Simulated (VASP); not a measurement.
Write the native input for VASP 6.6.1 that does the following.

```
Task                   : single point
Functional             : PBE
Potentials or basis    : VASP PAW PBE potentials, release 64 (Be, Te)
Cutoff                 : 520 eV
k mesh                 : 5 × 5 × 3
Occupations            : gaussian, width 0.05 eV
Spin                   : no spin polarisation
Further INCAR settings : PREC = Normal; LREAL = Auto; ALGO = Fast; EDIFF = 1e-05
```

The structure of BeTe lies in POSCAR:

```
BeTe
1.0
    3.9942600000      0.0000000000      0.0000000000
   -3.9942600000      6.9182600000      0.0000000000
    0.0000000000      0.0000000000      6.5910200000
Be Te
4 4
Direct
    0.3333330000      0.3333335000      0.0005480000
    0.3333330000      0.8333335000      0.0005480000
    0.6666670000      0.1666665000      0.5005480000
    0.6666670000      0.6666665000      0.5005480000
    0.6666670000      0.1666665000      0.8743200000
    0.6666670000      0.6666665000      0.8743200000
    0.3333330000      0.3333335000      0.3743200000
    0.3333330000      0.8333335000      0.3743200000
```

The cell was built by a generator and needn't be a form met in nature.

These files were run (other wordings do the same):

INCAR

```
SYSTEM = BeTe
PREC     = Normal         ! precision mode
ENCUT    = 520            ! plane-wave cutoff, eV
EDIFF    = 1E-5           ! SCF threshold, eV
ISMEAR   = 0              ! smearing method
SIGMA    = 0.05           ! smearing width, eV
LREAL    = Auto         
LASPH    = .True.         ! aspherical terms in the spheres
NELM     = 80             ! most SCF steps
ALGO     = Fast           ! electronic algorithm
ISIF     = 2              ! what is computed and relaxed
LWAVE    = .False.        ! write WAVECAR
LCHARG   = .False.        ! write CHGCAR
GGA      = PE             ! functional
KPAR     = 4
```

KPOINTS

```
Automatic mesh
0
Gamma
  5 5 3
  0 0 0
```

Potentials or basis: VASP PAW PBE potentials, release 64 (Be, Te).

Run with:

```sh
$ cat potpaw_PBE.64/Be/POTCAR potpaw_PBE.64/Te/POTCAR > POTCAR
$ mpirun -np 4 vasp_std > vasp.out
```

Results of the run:

The pressure is 0.0 GPa. The largest force is 0.011 eV/Å and the band gap on the k mesh is 2.23 eV.

Caveat: spin-orbit coupling is left out, which moves the levels of the heavy elements; an odd mesh through Γ misses points on the zone boundary, where band edges often lie.

It took 10 s on 4 MPI ranks on Intel(R) Xeon(R) Platinum 8488C (Sapphire Rapids) (shared host), peak memory 0.22 GiB a rank.

A closer look at the VASP input:

There is a warning in the output of the VASP run above:

```
You have a (more or less) 'small supercell' and for smaller cells
it is recommended to use the reciprocal-space projection scheme!
The real-space optimization is not efficient for small cells and it
is also less accurate ...
Therefore, set LREAL=.FALSE. in the INCAR file.
```

LREAL = Auto evaluates the projectors on a real-space grid. That approximation is meant to save time in large cells, and LREAL = .FALSE. avoids its error.

The run was repeated with this line in the INCAR, and nothing else changed:

```
LREAL = .FALSE.
```

The warning no longer appears.

|  | first run | second run |
| --- | --- | --- |
| gap on the k mesh (eV) | 2.23 | 2.23 |
| largest force on an atom (eV/Å) | 0.011 | 0.004 |

Here the changes are small in absolute terms, which could only be known by checking.

Both runs used VASP 6.6.1, the later one in a build with local bug fixes. The second took 37 s on one core of an Intel Xeon 6975P-C, on a shared host.
